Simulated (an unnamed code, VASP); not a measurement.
# Cross-check of HfS2 between VASP and the unnamed code, part 2 of 2

Aim: how closely do two programs agree when they are given the same cell, functional and k mesh? The cell is taken from a series of runs on this material, whose earlier steps may have relaxed, scaled, displaced or heated it; both programs get it as it stands.

VASP 6.6.1 and the unnamed code.

So far: The starting structure; VASP: zone-centre phonons, PBE.

## Step 3: unnamed code: zone-centre phonons, PBE

Level of this step: the unnamed code beside VASP: Kohn-Sham DFT, plane waves, PBE (unnamed code).

The unnamed code runs on its PAW soft_1 files.

The same cell, functional and mesh now go to the unnamed code, which takes its cutoff from its data sets.

Input file input.yaml:

```yaml
crystal:
  lattice:
    - [3.6519282786, 0.0, 0.0]
    - [-1.8259641393, 3.1626626621, 0.0]
    - [0.0, 0.0, 29.504]
  atoms:
    - { symbol: Hf, position: [0.0, 0.0, 0.3389370933] }
    - { symbol: S, position: [0.3333333333, 0.6666666667, 0.3879577897] }
    - { symbol: S, position: [0.6666666667, 0.3333333333, 0.2899163969] }
  periodic: [true, true, false]
kpoints:
  mp_grid: { grid: [9, 9, 1] }
hamiltonian:
  xc: pbe
  pseudopotentials: { kind: paw, paw: { folder: soft_1 } }
scf:
  occupations: { method: fixed }
output:
  eigenvalues: true
phonons:
  method: dfpt
```

Run with:

```bash
> dft run input.yaml --threads 4 --pin off --max-ram 16384MiB --backend cpu --events-out ev --progress --plain --runs-dir out
```

Numbers of over 12 decimals in the logs are rounded to 6 here.

The program printed:

```text
Warning: crystal.symmetry: narrowed to the stabiliser of the run's FFT grids — unitary ops 12 → 6. A phonons.method: dfpt run fills in the rows of the dynamical matrix that it does not solve by its symmetry operations, which is exact only for operations that map its FFT grids onto themselves: filled in by any other, the frequencies could depend on the order in which like atoms are typed, or, by more than the grids' own error, on where the crystal sits among the grids' points. Excluded: 6 operations. The run can therefore solve more perturbations, solve them on more k-points, or both, and cost more. [rest of the remark cut]
Engine: dft, aarch64-unknown-linux-gnu
Pseudopotentials: kind: paw
Pseudopotential: Hf, paw, valence charge 26, recommended cutoff 420 eV (normal), soft_1/Hf.paw
Pseudopotential: S, paw, valence charge 6, recommended cutoff 420 eV (normal), soft_1/S.paw
Functional definition: PBE
  parameter kappa = 0.804
  parameter beta = 0.066725
  exchange = pbe_x(kappa = kappa, mu = beta*pi^2/3)
  correlation = pbe_c(beta = beta)
Crystal: 3 atoms, lattice volume = 340.766 Å³
Basis set: ecut = 420 eV, 6543 PW (Γ), exchange–correlation on 50×50×400 points (8 copies of the dense FFT grid, shifted against one another)
Bands: 23, of which v1, the nominal top of the filled ones, is band 19 counted from 1 (18 counted from 0)
Symmetry: 12 space group operations
k-points: 25 of 81 (irreducible under 2 space group operations, time reversal used)
Non-local potential: Hf, projectors of the file, l = 0: 3, l = 1: 2, l = 2: 2, l = 3: 3
Non-local potential: S, projectors of the file, l = 0: 2, l = 1: 2, l = 2: 1
PAW form: soft (Blöchl's): semilocal exchange-correlation on the pseudo side does not see the compensation charge
PAW one-centre angular grid: Hf, 590 points (default); XC on 64 Gauss nodes
PAW one-centre angular grid: S, 110 points (default); XC on 64 Gauss nodes
Initial density: superposition of atomic densities (neutral atoms: chi_scale 0, normalization atom)
Initial wavefunctions: pseudopotential atomic-orbital guess
Functional: x = pbe(κ = 0.804, μ = 0.219515), c = pbe(β = 0.066725)
SCF iter   1: F=—  HF=-17531.973041 eV  |F-HF|=—  |Δ(HF+E_count)|=         —  Δρ=2.37e-2  dr2=3.15e0  ethr=3.10e-3  ⟨swp⟩=7.7  Hψ=3411  notcnv=0  defer=42
preconditioner: auto → none  [insulator: Δε(μ)=2.318 eV  Ē_g=11.524 eV  n_scr=16 (ndim 8)  ℏωp=11.0 eV  f_vac=0.773  ε∞_Penn≈1.9]
SCF iter   2: F=—  HF=-17531.288988 eV  |F-HF|=—  |Δ(HF+E_count)|=   6.84e-1  Δρ=1.30e-2  dr2=1.17e0  ethr=3.10e-3  ⟨swp⟩=4.3  Hψ=1638  notcnv=0  defer=41
SCF iter   3: F=—  HF=-17531.086611 eV  |F-HF|=—  |Δ(HF+E_count)|=   2.02e-1  Δρ=6.34e-3  dr2=2.55e-1  ethr=3.09e-3  ⟨swp⟩=4.4  Hψ=1376  notcnv=0  defer=46
SCF iter   4: F=—  HF=-17531.047182 eV  |F-HF|=—  |Δ(HF+E_count)|=   3.94e-2  Δρ=3.16e-3  dr2=2.54e-2  ethr=6.72e-4  ⟨swp⟩=3.7  Hψ=1131  notcnv=0  defer=47
SCF iter   5: F=—  HF=-17531.048621 eV  |F-HF|=—  |Δ(HF+E_count)|=   1.44e-3  Δρ=7.82e-4  dr2=1.21e-3  ethr=6.69e-5  ⟨swp⟩=4.0  Hψ=1404  notcnv=0  defer=49
SCF iter   6: F=—  HF=-17531.048122 eV  |F-HF|=—  |Δ(HF+E_count)|=   4.99e-4  Δρ=1.92e-4  dr2=2.15e-4  ethr=3.18e-6  ⟨swp⟩=2.9  Hψ=1328  notcnv=0  defer=50
SCF iter   7: F=—  HF=-17531.048080 eV  |F-HF|=—  |Δ(HF+E_count)|=   4.17e-5  Δρ=4.25e-5  dr2=6.22e-6  ethr=5.67e-7  ⟨swp⟩=3.8  Hψ=1333  notcnv=0  defer=48
SCF iter   8: F=—  HF=-17531.048073 eV  |F-HF|=—  |Δ(HF+E_count)|=   7.03e-6  Δρ=1.09e-5  dr2=5.18e-7  ethr=1.64e-8  ⟨swp⟩=3.2  Hψ=1245  notcnv=0  defer=48
SCF iter   9: F=—  HF=-17531.048047 eV  |F-HF|=—  |Δ(HF+E_count)|=   2.63e-5  Δρ=3.00e-6  dr2=6.94e-8  ethr=1.36e-9  ⟨swp⟩=3.6  Hψ=1235  notcnv=0  defer=48
SCF iter  10: F=—  HF=-17531.048047 eV  |F-HF|=—  |Δ(HF+E_count)|=   6.86e-9  Δρ=9.41e-7  dr2=5.73e-9  ethr=1.83e-10  ⟨swp⟩=3.1  Hψ=957  notcnv=0  defer=48
SCF iter  11: F=-17531.048047 eV  HF=-17531.048047 eV  |F-HF|=6.18e-11  |Δ(HF+E_count)|=  1.93e-10  Δρ=1.17e-7  dr2=4.40e-11  ethr=1.00e-12  ⟨swp⟩=20.6  Hψ=7338  notcnv=0
SCF 1 converged in 11 iterations: F = -17531.048047 eV  dr2 = 4.40e-11
  greatest PAW one-centre occupation: 0.999 electrons in one spin orbital (limit 2), on the Hf atom at site 0 (counted from 0), in its partial waves of l = 0
DFPT response loops at Γ: preconditioner auto → none (the input reference at scf.mixing.eps_inf says where Resta's filter doesn't serve); β = 0.50; Broyden in place of MSR1
SCF converged after 11 iterations
Free energy (F): -17531.048047 eV
Harris-Foulkes:  -17531.048047 eV  (|F-HF|=6.18e-11)
Internal energy: -17531.048047 eV  (E = F + TS)
E sigma→0 (E₀):  -17531.048047 eV
Fermi energy:    -6.405305 eV
--- Per-component energies (eV) ---
  E_band       = -791.670247
  E_kinetic    = 614.922149
  E_local      = -78728.007442  (includes V_loc(G=0)·N_el)
  E_nonlocal   = 129.909253
  E_hartree    = 38844.393684
  E_xc         = -443.419780
  E_vxc        = -418.889301  (∫ρ·V_xc dr)
  E_paw        = -8914.587025  (= ΣΔE_a)
  E_vpaw       = -78.392624  (= ΣTr[D̂ρ^β])
  E_aug_tail   = 0.000081  (compensation charges beyond the density's cutoff)
  E_ewald      = 30965.741033
  E_smearing   = -0.000000  (= −TS)
  E_closure    = -0.000000  (closes the sum)
  Σ components = -17531.048047   (vs F -17531.048047, Δ=0.00e0)
--- Band table (eV; the first three rows and the last of 25) ---
  k-point 0: bands = [... 15 lower, -9.0040, -7.2329, -6.4053, -6.4053, -4.3328, -4.3328, -3.5881, -1.0928]
  k-point 1: bands = [... 15 lower, -8.9320, -7.2155, -6.9805, -6.7212, -4.3315, -3.9292, -3.3196, -1.3217]
  k-point 2: bands = [... 15 lower, -8.7857, -8.5032, -7.1988, -6.8468, -4.6210, -3.2351, -2.8326, -1.4897]
  k-point 24: bands = [... 15 lower, -8.9064, -8.5999, -8.3744, -7.3399, -3.8417, -3.4540, -2.2554, -1.2421]
--- Phonons (Γ-DFPT): 6 representative perturbations + reference, on 25 of 81 k-points (Σ response iterations 26) ---
  ASR residual: 1.553e-4 → 0.000e0 eV/Å²; symmetrization residual: 1.437e-5 eV/Å²
  The last average, over the group as it would stand without the narrowing to the FFT grids, took up to 8.978e-7 eV/Å² of the zone centre's force constants
  ASR residual per site (eV/Å²): 8.87e-5 1.51e-4 1.55e-4
  Γ frequencies (cm⁻¹): 0.00 0.00 0.00 141.36 141.36 250.03 250.03 313.17 314.17
  non-analytic LO–TO correction: not included (Born effective charges unavailable; polar crystals: no LO–TO splitting at Γ)
```

It took 35 s on 4 threads of Arm Neoverse V2, shared host; peak memory 1.1 GiB.

## Step 4: Comparison

Known differences besides the potentials themselves: fixed occupations in the unnamed code, narrow Gaussian smearing in VASP; the unnamed code cuts the interaction across the vacuum, VASP repeats the sheet with a dipole correction (LDIPOL); the data sets hold 38 valence electrons in the unnamed code (on its PAW soft_1 files) and 22 in VASP; the cutoff is 420 eV in the unnamed code and 500 eV in VASP. Total energies have different zeros and are not compared.

Both answers:

| quantity | unnamed code | VASP | difference |
| --- | --- | --- | --- |
| frequency 1 of the sorted lists (cm⁻¹) | 0.0 | -18.9 | +18.9 |

That frequency is where the two lists differ most. Here are all the zone-centre modes by rising frequency (cm⁻¹; imaginary ones negative). Three are rigid translations and should lie at zero:

| program | modes |
| --- | --- |
| unnamed code | 0.0, 0.0, 0.0, 141.4, 141.4, 250.0, 250.0, 313.2, 314.2 |
| VASP | -18.9, 0.0, 0.0, 138.6, 138.6, 249.3, 249.3, 302.4, 314.4 |

Not compared: the zone-centre modes one by one (VASP has an acoustic mode far from zero). Where the cell holds vacuum, a pressure given here is an average over it and none of the material.

## Step 5: Further runs

Further runs change the set-up of one program: the unnamed code's method, potentials or start, or VASP's data sets, cutoff or form of LDA. The table gives that difference for each run.

| run | frequency 1 of the sorted lists (cm⁻¹) |
| --- | --- |
| as above | 19 |
| VASP with the data sets Hf_sv and S and a cutoff of 600 eV | 161 |

## Step 6: Results

| Item | Value |
| --- | --- |
| difference in frequency 1 of the sorted lists (zone-centre phonons, PBE) | 19 cm⁻¹ |

The difference in frequency 1 of the sorted lists is 19 cm⁻¹ (zone-centre phonons, PBE). The data sets hold unlike numbers of valence electrons (38 in the unnamed code and 22 in VASP), so part of the differences may come from the potentials. Zone-centre phonons, PBE, VASP with the data sets Hf_sv and S and a cutoff of 600 eV: the difference in frequency 1 of the sorted lists goes from 19 to 161 cm⁻¹. Such differences can come from data sets, numerical settings and the points named under the comparisons, not from the functional's error against experiment.

## Rerun: the dipole correction in a response run

The main run discussed here is from an earlier part, so its input isn't shown above.

The input of VASP's phonon run of HfS2 at PBE with ENCUT = 500 combines linear response (IBRION = 8) with the dipole correction (LDIPOL). VASP doesn't warn of that, but in this version the combination can spoil the modes that move atoms along the normal. The modes show it: a free slab can be moved in any direction at no cost, so three of them must be zero, yet only two lie within 10 cm⁻¹ of zero.

The rerun leaves the dipole correction out. Changes to INCAR:

```diff
-LDIPOL = .TRUE.
-IDIPOL = 3
-DIPOL = 0.5 0.5 0.339
-LVHAR = .TRUE.
-KPAR = 2
+KPAR = 4
```

KPAR shares the k points among the ranks. Before and after:

| run | LDIPOL |
| --- | --- |
| first run | on |
| rerun | off |
| finite displacements | on |

The modes in cm⁻¹, with imaginary ones negative and each column sorted, so that a row need not be the same vibration throughout:

| no. | first run | rerun | finite displacements | unnamed code, unchanged |
| --- | --- | --- | --- | --- |
| 1 | -18.9 | -0.1 | 0.0 | 0.0 |
| 2 | 0.0 | 0.0 | 0.0 | 0.0 |
| 3 | 0.0 | 0.0 | 0.0 | 0.0 |
| 4 | 138.6 | 138.6 | 138.8 | 141.4 |
| 5 | 138.6 | 138.6 | 138.8 | 141.4 |
| 6 | 249.3 | 249.3 | 249.0 | 250.0 |
| 7 | 249.3 | 249.3 | 249.0 | 250.0 |
| 8 | 302.4 | 312.6 | 313.5 | 313.2 |
| 9 | 314.4 | 314.2 | 314.3 | 314.2 |

Finite displacements (IBRION = 6) are an independent check, and do work with the dipole correction. Row by row, the rerun and that check differ by at most 1.0 cm⁻¹. The first run was on 2 MPI ranks of Intel Xeon Platinum 8259CL at 2.50GHz (Skylake/Cascade Lake), shared host. The new runs used another build of VASP 6.6.1, on 4 MPI ranks of AMD EPYC (Zen 4) in a virtual machine, shared host.

The same test was made on these other runs of the study (modes are numbered from the lowest):

| run | quantity | first | rerun |
| --- | --- | --- | --- |
| PBE phonon run, Hf_sv + S | mode 1 (cm⁻¹) | -161.0 | -0.1 |
|  | mode 8 (cm⁻¹) | 277.2 | 313.0 |

The run with the data sets Hf_sv and S had the dipole correction on too, so the difference in frequency given for it above doesn't measure what the data sets change. Row by row, its rerun and the unnamed code differ by at most 1.3 cm⁻¹.

Row by row, the first run and the rerun differ most at no. 1 (-18.9 against -0.1 cm⁻¹) and no. 8 (302.4 against 312.6 cm⁻¹). Row by row, the rerun and the unnamed code differ by at most 2.8 cm⁻¹. These values supersede the first ones. Other numbers and conclusions that rest on the first run may be off too.

[Lines on the potential files, build, host, timing and source positions are cut from VASP's logs without a mark.]

[Logs are printed without paths, hosts, clocks, repeated set-up lines and the standing remarks that a program may print on its own settings, such as how far it seeks lower states.]

[Hosts, paths, dates, database ids (printed as entryN), source tags and the programs' standing remarks are cut or masked in the printed files.]

[VASP runs that did not converge can be left out without a line of their own.]
